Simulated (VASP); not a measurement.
# YTaSe3 (Pm-3m) in VASP: a series of runs

The runs below take YTaSe3 through single point, relaxation of cell and atoms, with PBE.

Everything below comes from runs of VASP 6.6.1. Logs are shortened: lines on timing, memory, paths and dates and some standing lists are left out, and cuts for length are marked.

## (1) The cell of the first run

It takes space group Pm-3m (No. 221, cubic). Conventional cell: a = 5.009 Å, b = 5.009 Å, c = 5.009 Å, α = 90.00°, β = 90.00°, γ = 90.00°. Y (site symmetry m-3m) has 12 Se at 3.54 Å and 8 Ta at 4.34 Å within 4.7 Å. Within 3.3 Å of Ta (site symmetry m-3m) lie 6 Se at 2.50 Å. Se (site symmetry 4/mmm) has 2 Ta at 2.50 Å within 3.3 Å.

## (2) Single point, PBE

File INCAR:

```
PREC = Accurate
ENCUT = 500
EDIFF = 1E-6
ISMEAR = 0
SIGMA = 0.1
LREAL = F
LASPH = T
NELM = 120
ALGO = Normal
ISIF = 2
LWAVE = F
LCHARG = F
GGA = PE
NBANDS = 28
GGA_COMPAT = F
```

File KPOINTS:

```
Automatic mesh
0
Gamma
  8 8 8
```

File POSCAR:

```
YTaSe3
1.0
    5.0089191777      0.0000000000      0.0000000000
    0.0000000000      5.0089191777      0.0000000000
    0.0000000000      0.0000000000      5.0089191777
Y Ta Se
1 1 3
Direct
    0.5000000000      0.5000000000      0.5000000000
    0.0000000000      0.0000000000      0.0000000000
    0.5000000000      0.0000000000      0.0000000000
    0.0000000000      0.5000000000      0.0000000000
    0.0000000000      0.0000000000      0.5000000000
```

Potentials or basis: VASP PAW PBE potentials, release 64 (Y_sv, Ta_pv, Se).

Launch:

```bash
cat potpaw_PBE.64/Y_sv/POTCAR potpaw_PBE.64/Ta_pv/POTCAR potpaw_PBE.64/Se/POTCAR > POTCAR
mpirun -np 1 vasp_std > vasp.out
```

OUTCAR:

```text
PREC = Accurate
   ENCUT = 500
   EDIFF = 1E-6
   ISMEAR = 0
   LREAL = F
   LASPH = T
   NELM = 120
   ISIF = 2
   GGA = PE

 ion  position               nearest neighbor table
   1  0.500  0.500  0.500-   3 3.54   4 3.54   5 3.54   3 3.54   4 3.54   3 3.54   5 3.54   3 3.54
                             4 3.54   5 3.54   4 3.54   5 3.54
   2  0.000  0.000  0.000-   3 2.50   4 2.50   5 2.50   5 2.50   4 2.50   3 2.50
   3  0.500  0.000  0.000-   2 2.50   2 2.50   1 3.54   1 3.54   1 3.54   1 3.54
   4  0.000  0.500  0.000-   2 2.50   2 2.50   1 3.54   1 3.54   1 3.54   1 3.54
   5  0.000  0.000  0.500-   2 2.50   2 2.50   1 3.54   1 3.54   1 3.54   1 3.54

  LATTYP: Found a simple cubic cell.
 ALAT       =     5.0089191777

  Lattice vectors:

 A1 = (   5.0089191777,   0.0000000000,   0.0000000000)
 A2 = (   0.0000000000,   5.0089191777,   0.0000000000)
 A3 = (   0.0000000000,   0.0000000000,   5.0089191777)

Analysis of symmetry for initial positions (statically):
=====================================================================
 Subroutine PRICEL returns:
 Original cell was already a primitive cell.

 Routine SETGRP: Setting up the symmetry group for a
 simple cubic supercell.

 Subroutine GETGRP returns: Found 48 space group operations
 (whereof 48 operations were pure point group operations)
 out of a pool of 48 trial point group operations.

The static configuration has the point symmetry O_h .

Analysis of symmetry for dynamics (positions and initial velocities):
=====================================================================
 Subroutine PRICEL returns:
 Original cell was already a primitive cell.

 Routine SETGRP: Setting up the symmetry group for a
 simple cubic supercell.

 Subroutine GETGRP returns: Found 48 space group operations
 (whereof 48 operations were pure point group operations)
 out of a pool of 48 trial point group operations.

The dynamic configuration has the point symmetry O_h .

 Subroutine INISYM returns: Found 48 space group operations
 (whereof 48 operations are pure point group operations),
 and found     1 'primitive' translations

----------------------------------------------------------------------------------------

                                     Primitive cell

  volume of cell :     125.6701

  direct lattice vectors                    reciprocal lattice vectors
     5.008919178  0.000000000  0.000000000     0.199643868  0.000000000  0.000000000
     0.000000000  5.008919178  0.000000000     0.000000000  0.199643868  0.000000000
     0.000000000  0.000000000  5.008919178     0.000000000  0.000000000  0.199643868

  length of vectors
     5.008919178  5.008919178  5.008919178     0.199643868  0.199643868  0.199643868

  position of ions in fractional coordinates (direct lattice)
     0.500000000  0.500000000  0.500000000
     0.000000000  0.000000000  0.000000000
     0.500000000  0.000000000  0.000000000
     0.000000000  0.500000000  0.000000000
     0.000000000  0.000000000  0.500000000

  ion indices of the primitive-cell ions
   primitive index   ion index
                 1           1
                 2           2
                 3           3
                 4           4
                 5           5

----------------------------------------------------------------------------------------

 KPOINTS: Automatic mesh

Automatic generation of k-mesh.
 Grid dimensions read from file:
 generate k-points for:    8    8    8

 Generating k-lattice:

  Cartesian coordinates                     Fractional coordinates (reciprocal lattice)
     0.024955484  0.000000000  0.000000000     0.125000000  0.000000000  0.000000000
     0.000000000  0.024955484  0.000000000     0.000000000  0.125000000  0.000000000
     0.000000000  0.000000000  0.024955484     0.000000000  0.000000000  0.125000000

  Length of vectors
     0.024955484  0.024955484  0.024955484

  Shift w.r.t. Gamma in fractional coordinates (k-lattice)
     0.000000000  0.000000000  0.000000000

 Subroutine IBZKPT returns following result:
 ===========================================

 Found     35 irreducible k-points:

 Following reciprocal coordinates:
            Coordinates               Weight
  0.000000  0.000000  0.000000      1.000000
  0.125000  0.000000  0.000000      6.000000
  0.250000  0.000000  0.000000      6.000000
  0.375000  0.000000  0.000000      6.000000
  0.500000  0.000000  0.000000      3.000000
  0.125000  0.125000  0.000000     12.000000
[... 16 lines left out ...]
  0.375000  0.375000  0.125000     24.000000
  0.500000  0.375000  0.125000     24.000000
 [... further k-points ...]
   k-points           NKPTS =     35   k-points in BZ     NKDIM =     35   number of bands    NBANDS=     28
   number of dos      NEDOS =    301   number of ions     NIONS =      5
   total plane-waves  NPLWV =  64000
   dimension x,y,z NGX =    40 NGY =   40 NGZ =   40
   dimension x,y,z NGXF=    80 NGYF=   80 NGZF=   80
   ions per type =               1   1   3
   NGX,Y,Z   is equivalent  to a cutoff of  13.28, 13.28, 13.28 a.u.
   NGXF,Y,Z  is equivalent  to a cutoff of  26.55, 26.55, 26.55 a.u.
 SYSTEM =  unknown system
   PREC   = accura    normal or accurate (medium, high low for compatibility)
   ISTART =      0    job   : 0-new  1-cont  2-samecut
   ICHARG =      2    charge: 1-file 2-atom 10-const
   ISPIN  =      1    spin polarized calculation?
   LNONCOLLINEAR =      F non collinear calculations
   LSORBIT =      F    spin-orbit coupling
   LASPH  =      T    aspherical Exc in radial PAW
   ENCUT  =  500.0 eV  36.75 Ry    6.06 a.u.   9.13  9.13  9.13*2*pi/ulx,y,z
   NELM   =    120;   NELMIN=  2; NELMDL= -5     # of ELM steps
   EDIFF  = 0.1E-05   stopping-criterion for ELM
   LREAL  =      F    real-space projection
   EDIFFG = 0.1E-04   stopping-criterion for IOM
   NSW    =      0    number of steps for IOM
   IBRION =     -1    ionic relax: 0-MD 1-quasi-New 2-CG
   NFREE  =      0    steps in history (QN), initial steepest desc. (CG)
   ISIF   =      2    stress and relaxation
   ISYM   =      2    0-nonsym 1-usesym 2-fastsym
   POTIM  = 0.5000    time-step for ionic-motion
   TEBEG  =    0.0;   TEEND  =   0.0 temperature during run
   PSTRESS=    0.0 pullay stress
   NELECT =      40.0000    total number of electrons
   NUPDOWN=      -1.0000    fix difference up-down
   EMIN   =  10.00;   EMAX   =-10.00  energy-range for DOS
   EFERMI =   0.00;   METHOD = LEGACY
   ISMEAR =     0;   SIGMA  =   0.10  broadening in eV -4-tet -1-fermi 0-gaus
   EFERMI_NEDOS =   21; number of points for ismear=-14 and -15
   IALGO  =     38    algorithm
   IMIX   =      4    mixing-type and parameters
     AMIX     =   0.40;   BMIX     =  1.00
     AMIX_MAG =   1.60;   BMIX_MAG =  1.00
  volume/ion in A,a.u.               =      25.13       169.61
  Fermi-wavevector in a.u.,A,eV,Ry     =   1.117766  2.112271 16.999123  1.249400
  Thomas-Fermi vector in A             =   2.254391
   LORBIT       =      0    0 simple, 1 ext, 2 COOP (PROOUT), +10 PAW based schemes
   GGA     = PE    functional components
   LHFCALC =     F    Hartree Fock is set to
   AEXX    =    0.0000 exact exchange contribution
   IVDW    =     0    specifies the selected vdW correction
   LEPSILON=     F    determine dielectric tensor
   LRPA    =     F    only Hartree local field effects (RPA)
 non-spin polarized calculation
 Gauss-broadening in eV      SIGMA  =   0.10
  energy-cutoff  :      500.00
  volume of cell :      125.67
 maximum number of plane-waves:      3218
 NGX is ok and might be reduce to    40
   NGX = 19   NGY = 19   NGZ = 19

 number of electron      39.9999991 magnetization

 Free energy of the ion-electron system (eV)
  ---------------------------------------------------
  ext. energy  EPLUGINS =         0.00000000
  ---------------------------------------------------
  free energy    TOTEN  =       -31.59825135 eV

  energy without entropy =      -31.57300362  energy(sigma->0) =      -31.58562749

 E-fermi :   5.0160     XC(G=0):  -9.8084

 val. band max:        5.0142989988   @ k =   0.1250   0.1250   0.0000
 cond. band min:       5.0472630732   @ k =   0.5000   0.2500   0.0000
 fundamental gap:      0.0329640745
 Fermi energy:         5.0160174266

 k-point     1 :       0.0000    0.0000    0.0000
  band No.  band energies     occupation
      1     -40.3364      2.00000
      2     -30.7841      2.00000
      3     -30.7841      2.00000
      4     -30.7841      2.00000
      5     -20.2004      2.00000
      6     -20.2004      2.00000
[... 20 lines left out ...]
     27       5.8389      0.00000
     28       5.8389      0.00000

 k-point     2 :       0.1250    0.0000    0.0000
  band No.  band energies     occupation
      1     -40.3364      2.00000
      2     -30.7846      2.00000
      3     -30.7841      2.00000
      4     -30.7841      2.00000
      5     -20.2016      2.00000
      6     -20.2003      2.00000
[... 20 lines left out ...]
     27       5.9828      0.00000
     28       5.9829      0.00000

 k-point     3 :       0.2500    0.0000    0.0000
  band No.  band energies     occupation
      1     -40.3363      2.00000
      2     -30.7857      2.00000
      3     -30.7839      2.00000
      4     -30.7839      2.00000
      5     -20.2045      2.00000
      6     -20.2001      2.00000
[... 20 lines left out ...]
     27       6.3412      0.00000
     28       6.3839      0.00000

 k-point     4 :       0.3750    0.0000    0.0000
  band No.  band energies     occupation
      1     -40.3363      2.00000
      2     -30.7868      2.00000
      3     -30.7838      2.00000
      4     -30.7838      2.00000
      5     -20.2074      2.00000
      6     -20.1998      2.00000
[... 20 lines left out ...]
     27       6.4775      0.00000
     28       6.7270      0.00000

 k-point     5 :       0.5000    0.0000    0.0000
  band No.  band energies     occupation
      1     -40.3363      2.00000
      2     -30.7873      2.00000
      3     -30.7838      2.00000
      4     -30.7838      2.00000
      5     -20.2086      2.00000
      6     -20.1997      2.00000
[... 20 lines left out ...]
     27       6.5723      0.00000
     28       6.8946      0.00000

 k-point     6 :       0.1250    0.1250    0.0000
  band No.  band energies     occupation
      1     -40.3364      2.00000
      2     -30.7845      2.00000
      3     -30.7845      2.00000
      4     -30.7840      2.00000
      5     -20.2016      2.00000
      6     -20.2014      2.00000
[... 463 lines left out ...]
      5     -20.2065      2.00000
      6     -20.2034      2.00000
[... 20 lines left out ...]
     27       6.8007      0.00000
     28       7.3299      0.00000

 k-point    22 :       0.5000    0.2500    0.1250
  band No.  band energies     occupation
      1     -40.3362      2.00000
      2     -30.7870      2.00000
      3     -30.7853      2.00000
      4     -30.7841      2.00000
      5     -20.2076      2.00000
      6     -20.2032      2.00000
[... 20 lines left out ...]
     27       6.8299      0.00000
     28       7.2951      0.00000

 k-point    23 :       0.3750    0.3750    0.1250
  band No.  band energies     occupation
      1     -40.3361      2.00000
      2     -30.7864      2.00000
      3     -30.7864      2.00000
      4     -30.7840      2.00000
      5     -20.2061      2.00000
      6     -20.2059      2.00000
[... 20 lines left out ...]
     27       6.9381      0.00000
     28       7.3341      0.00000

 k-point    24 :       0.5000    0.3750    0.1250
  band No.  band energies     occupation
      1     -40.3361      2.00000
      2     -30.7869      2.00000
      3     -30.7864      2.00000
      4     -30.7839      2.00000
      5     -20.2071      2.00000
      6     -20.2058      2.00000
[... 20 lines left out ...]
     27       6.9343      0.00000
     28       7.2889      0.00000

 [... further k-points ...]

------------------------ aborting loop because EDIFF is reached ----------------------------------------

  FORCE on cell =-STRESS in cart. coord.  units (eV):
  Direction    XX          YY          ZZ          XY          YZ          ZX
  --------------------------------------------------------------------------------------
  -------------------------------------------------------------------------------------
  Total        0.1208350      0.1208350      0.1208350     -0.0000000     -0.0000000      0.0000000
  in kB        1.5405340      1.5405340      1.5405340     -0.0000000     -0.0000000      0.0000000
  external PRESSURE =       1.5405340 kB  Pullay stress =       0.0000000 kB

 VOLUME and BASIS-vectors are now :
 -----------------------------------------------------------------------------
  energy-cutoff  :      500.00
  volume of cell :      125.67
      direct lattice vectors                 reciprocal lattice vectors
     5.008919178  0.000000000  0.000000000     0.199643868  0.000000000  0.000000000
     0.000000000  5.008919178  0.000000000     0.000000000  0.199643868  0.000000000
     0.000000000  0.000000000  5.008919178     0.000000000  0.000000000  0.199643868

 POSITION                                       TOTAL-FORCE (eV/Angst)
 -----------------------------------------------------------------------------------
      2.50446      2.50446      2.50446         0.000000      0.000000      0.000000
      0.00000      0.00000      0.00000         0.000000      0.000000      0.000000
      2.50446      0.00000      0.00000         0.000000      0.000000      0.000000
      0.00000      2.50446      0.00000         0.000000      0.000000      0.000000
      0.00000      0.00000      2.50446         0.000000      0.000000      0.000000
 -----------------------------------------------------------------------------------
    total drift:                               -0.000000      0.000000     -0.000000

  FREE ENERGIE OF THE ION-ELECTRON SYSTEM (eV)
  ---------------------------------------------------
  free  energy   TOTEN  =       -31.5982513506 eV

  energy  without entropy=      -31.5730036194  energy(sigma->0) =      -31.58562749
```

Run time: 84 s. Hardware: 1 thread of Intel Xeon Platinum 8559C (Emerald Rapids), shared host; peak memory 0.33 GiB.

What came out:

```yaml
Free_energy: -31.5983 eV
Pressure: 0.2 GPa
Band_gap_on_the_k_mesh: zero (bands 20 and 21 overlap by 2.01 eV)
```

Levels at points of the mesh, in eV from the Fermi level:
```csv
k point,band 18,band 19,band 20,band 21,band 22,band 23
"(0.00, 0.00, 0.00)",-1.63,-1.63,-1.59,-1.59,-1.59,-0.53
"(0.50, 0.00, 0.00)",-2.10,-2.10,-1.32,0.36,0.67,1.14
"(0.50, 0.50, 0.00)",-3.61,-1.32,0.31,0.61,0.82,0.82
"(0.50, 0.50, 0.50)",-1.01,-1.01,-0.31,0.52,0.52,0.52
```

Caveat: spin-orbit coupling is left out, which moves the levels of the heavy elements.

## (3) Relaxation of cell and atoms, PBE

This run uses another cell than the first one, of 25.26 Å³/atom.

File INCAR:

```
SYSTEM = YTaSe3
ALGO     = Normal         ! electronic algorithm
EDIFF    = 1E-7           ! SCF threshold, eV
EDIFFG   = -0.01          ! ionic threshold
ENCUT    = 500            ! plane-wave cutoff, eV
GGA      = PE             ! functional
GGA_COMPAT= .False.      
IBRION   = 2              ! ionic algorithm
ISIF     = 3              ! what is computed and relaxed
ISMEAR   = 0              ! smearing method
LASPH    = .True.         ! aspherical terms in the spheres
LCHARG   = .False.        ! write CHGCAR
LREAL    = .False.        ! projectors in reciprocal space
LWAVE    = .False.        ! write WAVECAR
NELM     = 120            ! most SCF steps
NELMIN   = 4            
NSW      = 100            ! ionic steps
PREC     = Accurate       ! precision mode
SIGMA    = 0.1            ! smearing width, eV
```

File KPOINTS:

```
k-points
0
Gamma
  8 8 8
  0 0 0
```

POSCAR, as its differences from that of step 2:

```diff
@@ -2,5 +2,5 @@
 1.0
-    5.0089191777      0.0000000000      0.0000000000
-    0.0000000000      5.0089191777      0.0000000000
-    0.0000000000      0.0000000000      5.0089191777
+    5.0173583375      0.0000000000      0.0000000000
+    0.0000000000      5.0173583375      0.0000000000
+    0.0000000000      0.0000000000      5.0173583375
 Y Ta Se
```

Potentials or basis: VASP PAW PBE potentials, release 64 (Y_sv, Ta_pv, Se).

Launch:

```bash
cat potpaw_PBE.64/Y_sv/POTCAR potpaw_PBE.64/Ta_pv/POTCAR potpaw_PBE.64/Se/POTCAR > POTCAR
mpirun -np 1 vasp_std > vasp.out
```

Wall time 3.4 min (1 thread of Intel Xeon Platinum 8559C (Emerald Rapids), shared host); peak memory 0.33 GiB.

The run converged. Its results:

```
Free energy                           : -31.5952 eV
Relaxed volume                        : 25.19 Å³/atom
Relaxed cell                          : a = 5.012 Å, b = 5.012 Å, c = 5.012 Å, α = 90.00°, β = 90.00°, γ = 90.00°
Space group after relaxing (to 0.1 Å) : Pm-3m (No. 221)
Energy gained by relaxing             : 0.1 meV/atom
Ionic steps                           : 3
Pressure after relaxing               : 0.0 GPa
```

The path:
```
step  energy change (eV)  largest force (eV/Å)  pressure (GPa)  volume (Å³)
   1              0.0000                0.0000           -0.24       126.31
   2             -0.0001                0.0000            0.22       125.61
   3             -0.0003                0.0000            0.00       125.93
```

Final structure:
```cif
data_structure
_symmetry_space_group_name_H-M 'P 1'
_symmetry_Int_Tables_number 1
_cell_length_a 5.0124
_cell_length_b 5.0124
_cell_length_c 5.0124
_cell_angle_alpha 90.000
_cell_angle_beta 90.000
_cell_angle_gamma 90.000
_cell_volume 125.93
loop_
_atom_site_label
_atom_site_type_symbol
_atom_site_fract_x
_atom_site_fract_y
_atom_site_fract_z
_atom_site_occupancy
Y1 Y 0.50000 0.50000 0.50000 1
Ta1 Ta 0.00000 0.00000 0.00000 1
Se1 Se 0.50000 0.00000 0.00000 1
Se2 Se 0.00000 0.50000 0.00000 1
Se3 Se 0.00000 0.00000 0.50000 1
```

Levels at points of the mesh, in eV from the Fermi level:
```csv
k point,band 18,band 19,band 20,band 21,band 22,band 23
"(0.00, 0.00, 0.00)",-1.64,-1.64,-1.59,-1.59,-1.59,-0.54
"(0.50, 0.00, 0.00)",-2.10,-2.10,-1.32,0.35,0.66,1.13
"(0.50, 0.50, 0.00)",-3.61,-1.32,0.30,0.60,0.82,0.82
"(0.50, 0.50, 0.50)",-1.02,-1.02,-0.32,0.50,0.50,0.50
```

Caveat: the highest band isn't always empty, so the run may have too few bands; spin-orbit coupling is left out, which moves the levels of the heavy elements.

The «fundamental gap» in VASP's log is the distance between the sampled levels on either side of the Fermi energy, which even a metal has on a finite mesh.

A second look at the settings:

The output of one of the VASP runs behind these results (YTaSe3, PBE, 8×8×8 mesh) holds a warning:

```
Your highest band is occupied at some k-points! Unless you are
performing a calculation for an insulator or semiconductor, without
unoccupied bands, you have included TOO FEW BANDS!! Please increase
the parameter NBANDS in file INCAR to ensure that the highest band
is unoccupied at all k-points. It is always recommended to include
a few unoccupied bands to accelerate the convergence of
molecular-dynamics runs (even for insulators or semiconductors),
since the presence of unoccupied bands improves wavefunction
prediction and helps to suppress 'band-crossings'.
```

With 24 bands the highest one wasn't always empty. A run without an empty band can't tell whether further states should be occupied, and if they should, its results are off.

So the calculation was run again with this line in the INCAR, all else as before:

```
NBANDS = 34
```

The warning no longer appears.

|  | first run | second run |
| --- | --- | --- |
| energy per atom, σ → 0 (eV) | -6.3165 | -6.3172 |
| relaxed volume per atom (Å³) | 25.19 | 25.18 |
| relaxed length of the first cell vector (Å) | 5.012 | 5.012 |

Here the values hardly move, which could only be known by checking.

Both runs used VASP 6.6.1, the later one in a build with local bug fixes. The second took 185 s on one core of an Intel Xeon 6975P-C, on a shared host.
